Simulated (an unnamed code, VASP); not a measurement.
# Cross-check of HfS2 between VASP and the unnamed code, part 3 of 3

Aim: how closely do two programs agree when they are given the same cell, functional and k mesh? The cell is taken from a series of runs on this material, whose earlier steps may have relaxed, scaled, displaced or heated it; both programs get it as it stands.

VASP 6.6.1 and the unnamed code.

So far: The starting structure; the unnamed code: zone-centre phonons, PBE, pair 1; VASP: zone-centre phonons, PBE, pair 1; Comparison; What the set-up changes.

**6. The unnamed code: zone-centre phonons, PBE, pair 2**

Level of this step: the unnamed code beside VASP: Kohn-Sham DFT, plane waves, PBE (unnamed code).

Second derivatives magnify differences that forces hide, and they need a tight electronic threshold.

The cell is taken from a series of runs on this material, whose earlier steps may have relaxed, scaled, displaced or heated it; both programs get it as it stands.

Contents of input.yaml:

```yaml
crystal:
  lattice:
    - [3.6519282786, 0.0, 0.0]
    - [-1.8259641393, 3.2891691685, 0.0]
    - [0.0, 0.0, 29.504]
  atoms:
    - { symbol: Hf, position: [0.0, 0.0, 0.3389370933] }
    - { symbol: S, position: [0.3310773071, 0.6621546141, 0.386824758] }
    - { symbol: S, position: [0.6689226929, 0.3378453859, 0.2910494286] }
  periodic: [true, true, false]
kpoints:
  mp_grid: { grid: [9, 9, 1] }
hamiltonian:
  xc: pbe
  pseudopotentials: { kind: paw, paw: { folder: soft_1 } }
scf:
  occupations: { method: fixed }
output:
  eigenvalues: true
phonons:
  method: dfpt
```

On the command line:

```
$ dft run input.yaml --threads 4 --pin off --max-ram 16384MiB --backend cpu --events-out ev --progress --plain --runs-dir out
```

Numbers of over 12 decimals in the logs are rounded to 6 here.

Output:

```text
[...]
Crystal: 3 atoms, lattice volume = 354.396 Å³
Basis set: ecut = 420 eV, 6903 PW (Γ), exchange–correlation on 54×54×400 points (8 copies of the dense FFT grid, shifted against one another)
Bands: 23, of which v1, the nominal top of the filled ones, is band 19 counted from 1 (18 counted from 0)
Symmetry: 4 space group operations
[...]
k-point 2: bands = [... 15 lower, -8.7884, -8.5345, -7.1288, -6.8338, -4.6891, -3.3137, -2.8421, -1.7034]
  k-point 24: bands = [... 15 lower, -8.9245, -8.4876, -8.4325, -7.3056, -3.9529, -3.5479, -2.3351, -1.4556]
[...]
ASR residual: 1.008e-4 → 0.000e0 eV/Å²; symmetrization residual: 3.204e-6 eV/Å²
[...]
ASR residual per site (eV/Å²): 1.01e-4 9.98e-5 8.00e-5
  Γ frequencies (cm⁻¹): 0.00 0.00 0.00 125.37 139.59 244.05 251.63 300.09 303.55
[...]
[key lines of the parts left out:]
SCF converged after 12 iterations
Free energy (F): -17531.004687 eV
Fermi energy:    -6.430004 eV
```

The job ended after 61 s (4 threads of Arm Neoverse V2, shared host; peak memory 1.2 GiB).

**7. VASP: zone-centre phonons, PBE, pair 2**

The same cell, functional and mesh now go to VASP, with its own data sets.

Contents of INCAR:

```
SYSTEM = HfS2
PREC = Accurate
ENCUT = 500
EDIFF = 1E-08
NELM = 120
ISMEAR = 0
SIGMA = 0.01
LREAL = .FALSE.
ALGO = Normal
GGA = PE
NBANDS = 17
LASPH = .TRUE.
LORBIT = 11
LWAVE = .FALSE.
LCHARG = .FALSE.
ISIF = 2
LDIPOL = .TRUE.
IDIPOL = 3
DIPOL = 0.5 0.5 0.339
LVHAR = .TRUE.
IBRION = 8
GGA_COMPAT = .FALSE.
EFERMI = MIDGAP
NELMDL = -8
KPAR = 2
```

Contents of POSCAR:

```
HfS2
1.0
    3.6519282786      0.0000000000      0.0000000000
   -1.8259641393      3.2891691685      0.0000000000
    0.0000000000      0.0000000000     29.5040000000
Hf S
1 2
Direct
    0.0000000000      0.0000000000      0.3389370933
    0.3310773071      0.6621546141      0.3868247580
    0.6689226929      0.3378453859      0.2910494286
```

Contents of KPOINTS:

```
Automatic mesh
0
Gamma
9 9 1
0 0 0
```

PAW data sets: Hf_pv and S (PBE family, release 64).

On the command line:

```
$ mpirun -np 2 vasp_std
```

Output:

```text
[... set-up lines as in an earlier step ...]
 entering main loop
       N       E                     dE             d eps       ncg     rms          rms(c)
DAV:   1     0.112751397426E+03    0.11275E+03   -0.88589E+03  1050   0.878E+02
DAV:   2    -0.827208511185E+01   -0.12102E+03   -0.11788E+03  1138   0.165E+02
DAV:   3    -0.246265042570E+02   -0.16354E+02   -0.16304E+02  1193   0.599E+01
DAV:   4    -0.249003775061E+02   -0.27387E+00   -0.27322E+00  1236   0.977E+00
[...]
DAV:  29    -0.228734255077E+02   -0.55985E-07    0.10380E-10   843   0.474E-05    0.548E-05
DAV:  30    -0.228734255222E+02   -0.14427E-07    0.21777E-10   851   0.273E-05    0.326E-05
DAV:  31    -0.228734255261E+02   -0.39161E-08    0.27137E-10   836   0.156E-05
   1 F= -.22873426E+02 E0= -.22873426E+02  d E =0.000000E+00
 Linear response reoptimize wavefunctions to high precision
DAV:   1    -0.228734255275E+02   -0.13799E-08    0.27392E-10   908   0.761E-06
DAV:   2    -0.228734255274E+02    0.50022E-10    0.28691E-10   587   0.250E-06
 Linear response DOF=           6
 Linear response progress:
[...]
RMM:  28    -0.105229398477E+00    0.21482E-08    0.13793E-07  1164   0.449E-05    0.225E-07
RMM:  29    -0.105229399303E+00   -0.82602E-09    0.13671E-07  1084   0.448E-05    0.111E-07
RMM:  30    -0.105229399618E+00   -0.31475E-09    0.13957E-07  1132   0.449E-05    0.404E-08
 first order change of Fermi-energy   0.14991E+00
 force on displaced ion       2 direction 2 :   0.000  -4.169   0.448
 Linear response progress:
  Degree of freedom:   6/  6
       N       E                     dE             d eps       ncg     rms          rms(c)
RMM:   1    -0.163123072293E+00   -0.16312E+00   -0.13039E-01  2189   0.207E+00
RMM:   2    -0.133736258543E+00    0.29387E-01   -0.94550E-03  1480   0.554E-01    0.557E-01
RMM:   3    -0.132532709563E+00    0.12035E-02   -0.35112E-03  1396   0.226E-01    0.278E-01
RMM:   4    -0.132744825792E+00   -0.21212E-03   -0.33969E-04  1502   0.873E-02    0.982E-02
[...]
RMM:  25    -0.133149745054E+00   -0.14880E-07    0.85893E-07  1315   0.659E-05    0.242E-07
RMM:  26    -0.133149749751E+00   -0.46962E-08    0.85387E-07  1245   0.658E-05    0.104E-07
RMM:  27    -0.133149750251E+00   -0.50018E-09    0.85983E-07  1177   0.658E-05    0.625E-08
 first order change of Fermi-energy  -0.40107E+00
 force on displaced ion       2 direction 3 :   0.000   0.479  -8.721
 Linear response finished
```

Parts of OUTCAR (step 7):

```text
  Total       -0.6332599     -2.4665853     -0.2070830      0.0000000      0.0100265      0.0000000
  in kB       -2.8628806    -11.1510912     -0.9361938      0.0000000      0.0453285      0.0000000
  external PRESSURE =      -4.9833885 kB  Pullay stress =       0.0000000 kB

 POSITION                                       TOTAL-FORCE (eV/Angst)
 -----------------------------------------------------------------------------------
      0.00000      0.00000     10.00000         0.000000      0.000000      0.000000
      0.00000      2.17794     11.41288        -0.000000      0.003468     -0.065418
      1.82596      1.11123      8.58712         0.000000     -0.003468      0.065418
 -----------------------------------------------------------------------------------
    total drift:                                0.000000      0.000001      0.000007

[... 1 part as in an earlier step ...]

[... 1 further part left out ...]
```

**8. Differences**

What differs besides the data sets and the points named for the pairs above, as far as they apply: the data sets hold 38 valence electrons in the unnamed code (on its PAW soft_1 files) and 22 in VASP. Total energies have different zeros and are not compared.

Compared:

| quantity | unnamed code | VASP | difference |
| --- | --- | --- | --- |
| frequency 1 of the sorted lists (cm⁻¹) | 0.0 | -19.4 | +19.4 |

That frequency is where the two lists differ most. Here are all the zone-centre modes by rising frequency (cm⁻¹; imaginary ones negative). Three are rigid translations and should lie at zero:

| program | modes |
| --- | --- |
| unnamed code | 0.0, 0.0, 0.0, 125.4, 139.6, 244.1, 251.6, 300.1, 303.6 |
| VASP | -19.4, -0.4, 0.0, 122.1, 136.7, 242.9, 250.8, 289.2, 303.6 |

Not compared: the zone-centre modes one by one (VASP has an acoustic mode far from zero). Where the cell holds vacuum, a pressure given here is an average over it and none of the material.

**9. The unnamed code: zone-centre phonons, PBE, pair 3**

Second derivatives magnify differences that forces hide, and they need a tight electronic threshold.

The cell is taken from a series of runs on this material, whose earlier steps may have relaxed, scaled, displaced or heated it; both programs get it as it stands.

input.yaml, the sections that differ from step 6:

```yaml
crystal:
  lattice:
    - [3.8345246926, 0.0, 0.0]
    - [-1.9172623463, 3.1626626621, 0.0]
    - [0.0, 0.0, 29.504]
  atoms:
    - { symbol: Hf, position: [0.0, 0.0, 0.3389370933] }
    - { symbol: S, position: [0.3365365777, 0.6730731553, 0.3865401822] }
    - { symbol: S, position: [0.6634634223, 0.3269268447, 0.2913340044] }
  periodic: [true, true, false]
# kpoints, hamiltonian, scf, output, phonons: as in step 6
```

On the command line:

```
$ dft run input.yaml --threads 4 --pin off --max-ram 16384MiB --backend cpu --events-out ev --progress --plain --runs-dir out
```

Output:

```text
[...]
Crystal: 3 atoms, lattice volume = 357.804 Å³
Basis set: ecut = 420 eV, 6987 PW (Γ), exchange–correlation on 54×54×400 points (8 copies of the dense FFT grid, shifted against one another)
Bands: 23, of which v1, the nominal top of the filled ones, is band 19 counted from 1 (18 counted from 0)
Symmetry: 4 space group operations
[...]
k-point 2: bands = [... 15 lower, -9.0526, -8.4026, -7.5217, -6.7316, -4.5806, -3.5095, -2.9470, -1.5443]
  k-point 24: bands = [... 15 lower, -8.9768, -8.6241, -8.2235, -7.2348, -3.8873, -3.3863, -2.9416, -1.2695]
[...]
ASR residual: 1.034e-4 → 0.000e0 eV/Å²; symmetrization residual: 4.619e-6 eV/Å²
[...]
ASR residual per site (eV/Å²): 5.97e-5 8.64e-5 1.03e-4
  Γ frequencies (cm⁻¹): 0.00 0.00 0.00 119.25 138.85 242.11 251.73 297.20 301.21
[...]
[key lines of the parts left out:]
SCF converged after 11 iterations
Free energy (F): -17530.982580 eV
Fermi energy:    -6.443073 eV
```

Run time: 66 s. Hardware: 4 threads of Arm Neoverse V2, shared host; peak memory 1.2 GiB.

**10. VASP: zone-centre phonons, PBE, pair 3**

The same cell, functional and mesh now go to VASP, with its own data sets.

INCAR is that of step 7.

Contents of POSCAR:

```
HfS2
1.0
    3.8345246926      0.0000000000      0.0000000000
   -1.9172623463      3.1626626621      0.0000000000
    0.0000000000      0.0000000000     29.5040000000
Hf S
1 2
Direct
    0.0000000000      0.0000000000      0.3389370933
    0.3365365777      0.6730731553      0.3865401822
    0.6634634223      0.3269268447      0.2913340044
```

KPOINTS is that of step 7.

On the command line:

```
$ mpirun -np 2 vasp_std
```

Output:

```text
[... set-up lines as in an earlier step ...]
 entering main loop
       N       E                     dE             d eps       ncg     rms          rms(c)
DAV:   1     0.111964202374E+03    0.11196E+03   -0.89435E+03  1050   0.882E+02
DAV:   2    -0.854562090569E+01   -0.12051E+03   -0.11730E+03  1151   0.163E+02
DAV:   3    -0.246223695057E+02   -0.16077E+02   -0.16034E+02  1101   0.592E+01
DAV:   4    -0.249107574472E+02   -0.28839E+00   -0.28766E+00  1259   0.998E+00
[...]
DAV:  29    -0.228498698550E+02   -0.48691E-07    0.12291E-10   828   0.448E-05    0.524E-05
DAV:  30    -0.228498698659E+02   -0.10906E-07    0.25468E-10   859   0.238E-05    0.166E-05
DAV:  31    -0.228498698683E+02   -0.23663E-08    0.29415E-10   779   0.115E-05
   1 F= -.22849870E+02 E0= -.22849870E+02  d E =0.000000E+00
 Linear response reoptimize wavefunctions to high precision
DAV:   1    -0.228498698699E+02   -0.16237E-08    0.29058E-10   906   0.766E-06
DAV:   2    -0.228498698698E+02    0.90949E-10    0.29331E-10   548   0.225E-06
 Linear response DOF=           6
 Linear response progress:
[...]
RMM:  17    -0.104456586334E+00    0.13578E-07   -0.18138E-07  1708   0.703E-05    0.916E-06
RMM:  18    -0.104456621627E+00   -0.35293E-07   -0.71415E-08  1669   0.659E-05    0.244E-06
RMM:  19    -0.104456616498E+00    0.51286E-08   -0.23805E-08  1582   0.590E-05    0.562E-06
 first order change of Fermi-energy  -0.55545E-01
 force on displaced ion       2 direction 2 :   0.000  -4.579  -0.572
 Linear response progress:
  Degree of freedom:   6/  6
       N       E                     dE             d eps       ncg     rms          rms(c)
RMM:   1    -0.161877866202E+00   -0.16188E+00   -0.12676E-01  2190   0.206E+00
RMM:   2    -0.133312161950E+00    0.28566E-01   -0.92392E-03  1468   0.549E-01    0.547E-01
RMM:   3    -0.132153450539E+00    0.11587E-02   -0.34724E-03  1397   0.223E-01    0.273E-01
RMM:   4    -0.132364747916E+00   -0.21130E-03   -0.34664E-04  1514   0.865E-02    0.957E-02
[...]
RMM:  25    -0.132763814936E+00   -0.98262E-08    0.18832E-07  1274   0.324E-05    0.281E-07
RMM:  26    -0.132763818720E+00   -0.37832E-08    0.19104E-07  1217   0.324E-05    0.109E-07
RMM:  27    -0.132763819732E+00   -0.10122E-08    0.19086E-07  1197   0.324E-05    0.311E-08
 first order change of Fermi-energy  -0.42632E+00
 force on displaced ion       2 direction 3 :  -0.000  -0.584  -8.534
 Linear response finished
```

Parts of OUTCAR (step 10):

```text
  Total       -2.9087798     -0.7921233     -0.2044057      0.0000000     -0.0124455      0.0000000
  in kB      -13.0249517     -3.5469745     -0.9152892      0.0000000     -0.0557287      0.0000000
  external PRESSURE =      -5.8290718 kB  Pullay stress =       0.0000000 kB

 POSITION                                       TOTAL-FORCE (eV/Angst)
 -----------------------------------------------------------------------------------
      0.00000      0.00000     10.00000         0.000000      0.000000      0.000000
      0.00000      2.12870     11.40448        -0.000000     -0.004416     -0.064963
      1.91726      1.03396      8.59552         0.000000      0.004416      0.064963
 -----------------------------------------------------------------------------------
    total drift:                               -0.000000     -0.000000      0.000008

[... 1 part as in an earlier step ...]

[... 1 further part left out ...]
```

**11. Side by side**

What differs besides the data sets and the points named for the pairs above, as far as they apply: the data sets hold 38 valence electrons in the unnamed code (on its PAW soft_1 files) and 22 in VASP. Total energies have different zeros and are not compared.

The two programs side by side:

| quantity | unnamed code | VASP | difference |
| --- | --- | --- | --- |
| frequency 1 of the sorted lists (cm⁻¹) | 0.0 | -19.5 | +19.5 |

That frequency is where the two lists differ most. Here are all the zone-centre modes by rising frequency (cm⁻¹; imaginary ones negative). Three are rigid translations and should lie at zero:

| program | modes |
| --- | --- |
| unnamed code | 0.0, 0.0, 0.0, 119.2, 138.8, 242.1, 251.7, 297.2, 301.2 |
| VASP | -19.5, -0.3, -0.1, 115.5, 135.8, 241.0, 250.6, 286.4, 301.1 |

Not compared: the zone-centre modes one by one (VASP has an acoustic mode far from zero). Where the cell holds vacuum, a pressure given here is an average over it and none of the material.

**12. Outcome**

```json
{
  "difference in frequency 1 of the sorted lists (zone-centre phonons, PBE, pair 1)": "19 cm⁻¹",
  "difference in frequency 1 of the sorted lists (zone-centre phonons, PBE, pair 2)": "19 cm⁻¹",
  "difference in frequency 1 of the sorted lists (zone-centre phonons, PBE, pair 3)": "19 cm⁻¹"
}
```

In words: The difference in frequency 1 of the sorted lists is 19 cm⁻¹ (zone-centre phonons, PBE, pair 1). The data sets hold unlike numbers of valence electrons (38 in the unnamed code and 22 in VASP), so part of the differences may come from the potentials. Zone-centre phonons, PBE, pair 1, VASP with the data sets Hf_sv and S and a cutoff of 600 eV: the difference in frequency 1 of the sorted lists goes from 19 to 162 cm⁻¹. What causes the difference of the zone-centre phonons, PBE, pair 2 pair stays open here. What causes the difference of the zone-centre phonons, PBE, pair 3 pair stays open here. How closely two codes agree says nothing of how well the functional describes the real material.

**Going back: the dipole correction in a response run**

Step 3, named below, is in an earlier part.

The input of VASP's phonon run in step 10 combines linear response (IBRION = 8) with the dipole correction (LDIPOL). VASP doesn't warn of that, but in this version the combination can spoil the modes that move atoms along the normal. The modes show it: a free slab can be moved in any direction at no cost, so three of them must be zero, yet only two lie within 10 cm⁻¹ of zero.

The rerun leaves the dipole correction out. Changes to INCAR:

```diff
-LDIPOL = .TRUE.
-IDIPOL = 3
-DIPOL = 0.5 0.5 0.339
-LVHAR = .TRUE.
-KPAR = 2
+KPAR = 4
```

KPAR shares the k points among the ranks. The runs side by side:

| run | LDIPOL |
| --- | --- |
| first run | on |
| rerun | off |
| finite displacements | on |

The modes in cm⁻¹, with imaginary ones negative and each column sorted, so that a row need not be the same vibration throughout:

| no. | first run | rerun | finite displacements | unnamed code, unchanged |
| --- | --- | --- | --- | --- |
| 1 | -19.5 | -0.3 | -0.1 | 0.0 |
| 2 | -0.3 | -0.1 | 0.0 | 0.0 |
| 3 | -0.1 | 0.0 | 0.0 | 0.0 |
| 4 | 115.5 | 115.5 | 115.6 | 119.2 |
| 5 | 135.8 | 136.0 | 135.9 | 138.8 |
| 6 | 241.0 | 241.0 | 240.9 | 242.1 |
| 7 | 250.6 | 250.6 | 250.7 | 251.7 |
| 8 | 286.4 | 296.2 | 297.2 | 297.2 |
| 9 | 301.1 | 300.9 | 300.9 | 301.2 |

Finite displacements (IBRION = 6) are an independent check, and do work with the dipole correction. Row by row, the rerun and that check differ by at most 1.1 cm⁻¹. The first run was on 2 MPI ranks of AMD EPYC 9R05 (Zen 5), shared host. The new runs used another build of VASP 6.6.1, on 4 MPI ranks of AMD EPYC (Zen 3) in a virtual machine, shared host.

The same test was made on these other runs of the study (modes are numbered from the lowest):

| run | quantity | first | rerun |
| --- | --- | --- | --- |
| PBE phonon run, Hf_pv + S, first cell vector 3.798 Å (step 3) | mode 1 (cm⁻¹) | -19.2 | -0.3 |
|  | mode 8 (cm⁻¹) | 289.3 | 299.3 |
| PBE phonon run, Hf_sv + S, first cell vector 3.798 Å | mode 1 (cm⁻¹) | -162.3 | -0.2 |
|  | mode 8 (cm⁻¹) | 266.1 | 299.7 |
| PBE phonon run, Hf_pv + S, first cell vector 3.652 Å (step 7) | mode 1 (cm⁻¹) | -19.4 | -0.4 |
|  | mode 8 (cm⁻¹) | 289.2 | 299.2 |

The run with the data sets Hf_sv and S had the dipole correction on too, so the difference in frequency given for it above doesn't measure what the data sets change. Row by row, its rerun and the unnamed code differ by at most 1.6 cm⁻¹.

Row by row, the first run and the rerun differ most at no. 1 (-19.5 against -0.3 cm⁻¹) and no. 8 (286.4 against 296.2 cm⁻¹). Row by row, the rerun and the unnamed code differ by at most 3.8 cm⁻¹. These values supersede the first ones. Other numbers and conclusions that rest on the first run may be off too.

[Lines on the potential files, build, host, timing and source positions are cut from VASP's logs without a mark.]

[Logs are printed without paths, hosts, clocks, repeated set-up lines and the standing remarks that a program may print on its own settings, such as how far it seeks lower states.]

[Hosts, paths, dates, database ids (printed as entryN), source tags and the programs' standing remarks are cut or masked in the printed files.]

[VASP runs that did not converge can be left out without a line of their own.]
